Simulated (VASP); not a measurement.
# MgO (Pm) in VASP: a series of runs

The runs below take MgO through single point, with PBE.

All numbers are computed with VASP 6.6.1; they aren't measurements. Logs are shortened: lines on timing, memory, paths and dates and some standing lists are left out, and cuts for length are marked.

## (1) The cell of the first run

The structure is monoclinic, space group Pm (No. 6). Conventional cell: a = 2.938 Å, b = 2.680 Å, c = 2.938 Å, α = 90.00°, β = 120.00°, γ = 90.00°. Within 2.3 Å of Mg (site symmetry m) lie 4 O at 1.76 to 2.29 Å. O (site symmetry m) has 4 Mg at 1.76 to 2.29 Å within 2.3 Å.

## (2) Single point, PBE (atom 1 (Mg) moved by (-0.300, +0.600) A along x and y)

INCAR reads:

```
SYSTEM = MgO
PREC = Accurate
ENCUT = 520
EDIFF = 1E-6
ISMEAR = 0
SIGMA = 0.05
LREAL = .False.
LASPH = .True.
NELM = 60
ALGO = Normal
ISIF = 2
LWAVE = .False.
LCHARG = .False.
GGA = PE
NBANDS = 11
```

KPOINTS reads:

```
regular mesh
0
Gamma
  9 9 8
  0 0 0
```

POSCAR reads:

```
MgO
1.0
    2.9380209034      0.0000000000      0.0000000000
   -1.4690104517      2.5444007392      0.0000000000
    0.0000000000      0.0000000000      2.6796800000
Mg O
1 1
Direct
    0.0157964028      0.2358119107      0.0000000000
    0.3333333333      0.6666666667      0.5000000000
```

Potentials or basis: VASP PAW PBE potentials, release 64 (Mg, O).

Run with:

```bash
$ cat potpaw_PBE.64/Mg/POTCAR potpaw_PBE.64/O/POTCAR > POTCAR
$ mpirun -np 1 vasp_std > vasp.out
```

OUTCAR:

```text
SYSTEM = MgO
   PREC = Accurate
   ENCUT = 520
   EDIFF = 1E-6
   ISMEAR = 0
   LREAL = .False.
   LASPH = .True.
   NELM = 60
   ISIF = 2
   GGA = PE

 ion  position               nearest neighbor table
   1  0.016  0.236  0.000-   2 1.76   2 1.76   2 2.29   2 2.29   2 2.65   2 2.65
   2  0.333  0.667  0.500-   1 1.76   1 1.76   1 2.29   1 2.29   1 2.65   1 2.65

  LATTYP: Found a hexagonal cell.
 ALAT       =     2.9380209034
 C/A-ratio  =     0.9120697531

  Lattice vectors:

 A1 = (   2.9380209034,   0.0000000000,   0.0000000000)
 A2 = (  -1.4690104517,   2.5444007392,   0.0000000000)
 A3 = (   0.0000000000,   0.0000000000,   2.6796800000)

Analysis of symmetry for initial positions (statically):
=====================================================================
 Subroutine PRICEL returns:
 Original cell was already a primitive cell.

 Routine SETGRP: Setting up the symmetry group for a
 hexagonal supercell.

 Subroutine GETGRP returns: Found  2 space group operations
 (whereof  2 operations were pure point group operations)
 out of a pool of 24 trial point group operations.

The static configuration has the point symmetry C_1h.

Analysis of symmetry for dynamics (positions and initial velocities):
=====================================================================
 Subroutine PRICEL returns:
 Original cell was already a primitive cell.

 Routine SETGRP: Setting up the symmetry group for a
 hexagonal supercell.

 Subroutine GETGRP returns: Found  2 space group operations
 (whereof  2 operations were pure point group operations)
 out of a pool of 24 trial point group operations.

The dynamic configuration has the point symmetry C_1h.

 Subroutine INISYM returns: Found  2 space group operations
 (whereof  2 operations are pure point group operations),
 and found     1 'primitive' translations

----------------------------------------------------------------------------------------

                                     Primitive cell

  volume of cell :      20.0320

  direct lattice vectors                    reciprocal lattice vectors
     2.938020903  0.000000000  0.000000000     0.340365175  0.196509926  0.000000000
    -1.469010452  2.544400739  0.000000000     0.000000000  0.393019851  0.000000000
     0.000000000  0.000000000  2.679680000     0.000000000  0.000000000  0.373178887

  length of vectors
     2.938020903  2.938020903  2.679680000     0.393019851  0.393019851  0.373178887

  position of ions in fractional coordinates (direct lattice)
     0.015796403  0.235811911  0.000000000
     0.333333333  0.666666667  0.500000000

  ion indices of the primitive-cell ions
   primitive index   ion index
                 1           1
                 2           2

----------------------------------------------------------------------------------------

 KPOINTS: regular mesh

Automatic generation of k-mesh.
 Grid dimensions read from file:
 generate k-points for:    9    9    8

 Generating k-lattice:

  Cartesian coordinates                     Fractional coordinates (reciprocal lattice)
     0.037818353  0.021834436  0.000000000     0.111111111 -0.000000000  0.000000000
     0.000000000  0.043668872  0.000000000     0.000000000  0.111111111  0.000000000
     0.000000000  0.000000000  0.046647361     0.000000000  0.000000000  0.125000000

  Length of vectors
     0.043668872  0.043668872  0.046647361

  Shift w.r.t. Gamma in fractional coordinates (k-lattice)
     0.000000000  0.000000000  0.000000000

 Subroutine IBZKPT returns following result:
 ===========================================

 Found    205 irreducible k-points:

 Following reciprocal coordinates:
            Coordinates               Weight
  0.000000  0.000000  0.000000      1.000000
  0.111111 -0.000000  0.000000      2.000000
  0.000000  0.111111  0.000000      2.000000
 -0.111111  0.111111  0.000000      2.000000
  0.222222 -0.000000  0.000000      2.000000
  0.000000  0.222222  0.000000      2.000000
[... 16 lines left out ...]
  0.333333  0.111111  0.000000      2.000000
 -0.111111  0.444444  0.000000      2.000000
 [... further k-points ...]
   k-points           NKPTS =    205   k-points in BZ     NKDIM =    205   number of bands    NBANDS=     11
   number of dos      NEDOS =    301   number of ions     NIONS =      2
   total plane-waves  NPLWV =  11520
   dimension x,y,z NGX =    24 NGY =   24 NGZ =   20
   dimension x,y,z NGXF=    48 NGYF=   48 NGZF=   40
   ions per type =               1   1
   NGX,Y,Z   is equivalent  to a cutoff of  13.58, 13.58, 12.41 a.u.
   NGXF,Y,Z  is equivalent  to a cutoff of  27.16, 27.16, 24.82 a.u.
 SYSTEM =  MgO
   PREC   = accura    normal or accurate (medium, high low for compatibility)
   ISTART =      0    job   : 0-new  1-cont  2-samecut
   ICHARG =      2    charge: 1-file 2-atom 10-const
   ISPIN  =      1    spin polarized calculation?
   LNONCOLLINEAR =      F non collinear calculations
   LSORBIT =      F    spin-orbit coupling
   LASPH  =      T    aspherical Exc in radial PAW
   ENCUT  =  520.0 eV  38.22 Ry    6.18 a.u.   5.46  5.46  4.98*2*pi/ulx,y,z
   NELM   =     60;   NELMIN=  2; NELMDL= -5     # of ELM steps
   EDIFF  = 0.1E-05   stopping-criterion for ELM
   LREAL  =      F    real-space projection
   EDIFFG = 0.1E-04   stopping-criterion for IOM
   NSW    =      0    number of steps for IOM
   IBRION =     -1    ionic relax: 0-MD 1-quasi-New 2-CG
   NFREE  =      0    steps in history (QN), initial steepest desc. (CG)
   ISIF   =      2    stress and relaxation
   ISYM   =      2    0-nonsym 1-usesym 2-fastsym
   POTIM  = 0.5000    time-step for ionic-motion
   TEBEG  =    0.0;   TEEND  =   0.0 temperature during run
   PSTRESS=    0.0 pullay stress
   NELECT =       8.0000    total number of electrons
   NUPDOWN=      -1.0000    fix difference up-down
   EMIN   =  10.00;   EMAX   =-10.00  energy-range for DOS
   EFERMI =   0.00;   METHOD = LEGACY
   ISMEAR =     0;   SIGMA  =   0.05  broadening in eV -4-tet -1-fermi 0-gaus
   EFERMI_NEDOS =   21; number of points for ismear=-14 and -15
   IALGO  =     38    algorithm
   IMIX   =      4    mixing-type and parameters
     AMIX     =   0.40;   BMIX     =  1.00
     AMIX_MAG =   1.60;   BMIX_MAG =  1.00
  volume/ion in A,a.u.               =      10.02        67.59
  Fermi-wavevector in a.u.,A,eV,Ry     =   1.205583  2.278221 19.775115  1.453430
  Thomas-Fermi vector in A             =   2.341275
   LORBIT       =      0    0 simple, 1 ext, 2 COOP (PROOUT), +10 PAW based schemes
   GGA     = PE    functional components
   LHFCALC =     F    Hartree Fock is set to
   AEXX    =    0.0000 exact exchange contribution
   IVDW    =     0    specifies the selected vdW correction
   LEPSILON=     F    determine dielectric tensor
   LRPA    =     F    only Hartree local field effects (RPA)
 non-spin polarized calculation
 Gauss-broadening in eV      SIGMA  =   0.05
  energy-cutoff  :      520.00
  volume of cell :       20.03
 maximum number of plane-waves:       562
 NGX is ok and might be reduce to    24
   NGX = 11   NGY = 11   NGZ =  9

 number of electron       7.9999996 magnetization

 Free energy of the ion-electron system (eV)
  ---------------------------------------------------
  ext. energy  EPLUGINS =         0.00000000
  ---------------------------------------------------
  free energy    TOTEN  =       -10.16930502 eV

  energy without entropy =      -10.16930502  energy(sigma->0) =      -10.16930502

 E-fermi :   3.6837     XC(G=0): -10.6236

 val. band max:        3.4482554759   @ k =   0.0000   0.0000   0.5000
 cond. band min:       5.8951746781   @ k =   0.0000   0.0000   0.0000
 fundamental gap:      2.4469192022
 Fermi energy:         3.6836821543

 k-point     1 :       0.0000    0.0000    0.0000
  band No.  band energies     occupation
      1     -14.3169      2.00000
      2       2.2333      2.00000
      3       2.4209      2.00000
      4       2.9143      2.00000
      5       5.8952      0.00000
      6      15.5840      0.00000
      7      18.6075      0.00000
      8      19.6954      0.00000
      9      21.4773      0.00000
     10      23.5753      0.00000
     11      26.3929      0.00000

 k-point     2 :       0.1111   -0.0000    0.0000
  band No.  band energies     occupation
      1     -14.2117      2.00000
      2       1.6199      2.00000
      3       2.4454      2.00000
      4       2.6624      2.00000
      5       6.6365      0.00000
      6      15.8475      0.00000
      7      16.6225      0.00000
      8      20.7633      0.00000
      9      22.8848      0.00000
     10      23.3580      0.00000
     11      26.5841      0.00000

 k-point     3 :       0.0000    0.1111    0.0000
  band No.  band energies     occupation
      1     -14.2104      2.00000
      2       1.5730      2.00000
      3       2.4404      2.00000
      4       2.7540      2.00000
      5       6.5602      0.00000
      6      15.5503      0.00000
      7      17.2349      0.00000
      8      19.9516      0.00000
      9      23.4622      0.00000
     10      23.7157      0.00000
     11      26.7715      0.00000
[... 267 lines left out ...]
 k-point    23 :       0.3333    0.1111    0.0000
  band No.  band energies     occupation
      1     -13.3942      2.00000
      2      -1.2487      2.00000
      3       1.6238      2.00000
      4       2.6033      2.00000
      5       9.8707      0.00000
      6      12.6387      0.00000
      7      17.6557      0.00000
      8      22.6229      0.00000
      9      22.7778      0.00000
     10      25.1956      0.00000
     11      26.8858      0.00000

 k-point    24 :      -0.1111    0.4444    0.0000
  band No.  band energies     occupation
      1     -13.4007      2.00000
      2      -1.2312      2.00000
      3       1.6532      2.00000
      4       2.6123      2.00000
      5       9.5857      0.00000
      6      12.9974      0.00000
      7      18.2978      0.00000
      8      20.6361      0.00000
      9      22.8186      0.00000
     10      26.4588      0.00000
     11      26.7469      0.00000

 [... further k-points ...]

------------------------ aborting loop because EDIFF is reached ----------------------------------------

  FORCE on cell =-STRESS in cart. coord.  units (eV):
  Direction    XX          YY          ZZ          XY          YZ          ZX
  --------------------------------------------------------------------------------------
  -------------------------------------------------------------------------------------
  Total        1.2941865      3.8122703      6.3803414      0.4182253      0.0000000      0.0000000
  in kB      103.5104336    304.9094849    510.3065822     33.4501139      0.0000000      0.0000000
  external PRESSURE =     306.2421669 kB  Pullay stress =       0.0000000 kB

 VOLUME and BASIS-vectors are now :
 -----------------------------------------------------------------------------
  energy-cutoff  :      520.00
  volume of cell :       20.03
      direct lattice vectors                 reciprocal lattice vectors
     2.938020903  0.000000000  0.000000000     0.340365175  0.196509926  0.000000000
    -1.469010452  2.544400739  0.000000000     0.000000000  0.393019851  0.000000000
     0.000000000  0.000000000  2.679680000     0.000000000  0.000000000  0.373178887

 POSITION                                       TOTAL-FORCE (eV/Angst)
 -----------------------------------------------------------------------------------
     -0.30000      0.60000      0.00000        -1.252349     -4.724181      0.000000
     -0.00000      1.69627      1.33984         1.252349      4.724181      0.000000
 -----------------------------------------------------------------------------------
    total drift:                               -0.000013     -0.000052     -0.000000

  FREE ENERGIE OF THE ION-ELECTRON SYSTEM (eV)
  ---------------------------------------------------
  free  energy   TOTEN  =       -10.1693050166 eV

  energy  without entropy=      -10.1693050166  energy(sigma->0) =      -10.16930502
```

It took 21 s on 1 thread of Intel Xeon Platinum 8124M at 3.00GHz (Skylake/Cascade Lake), shared host; peak memory 0.17 GiB.

Results:

```
Free energy            : -10.1693 eV
Pressure               : 30.6 GPa
Largest force          : 4.887 eV/Å
Band gap on the k mesh : 2.45 eV, indirect (least direct gap 2.98 eV)
```

Forces in eV/Å, atoms in the order of the input:
```
Mg  -1.252 -4.724  0.000
O    1.252  4.724  0.000
```

Caveat: the cell differs from its parent crystal (atom 1 (Mg) moved by (-0.300, +0.600) A along x and y); forces of over 1 eV/Å act on the atoms, so gaps and moduli don't describe the material at rest. A k mesh can miss the band edges.

[end of part 1 of 2]
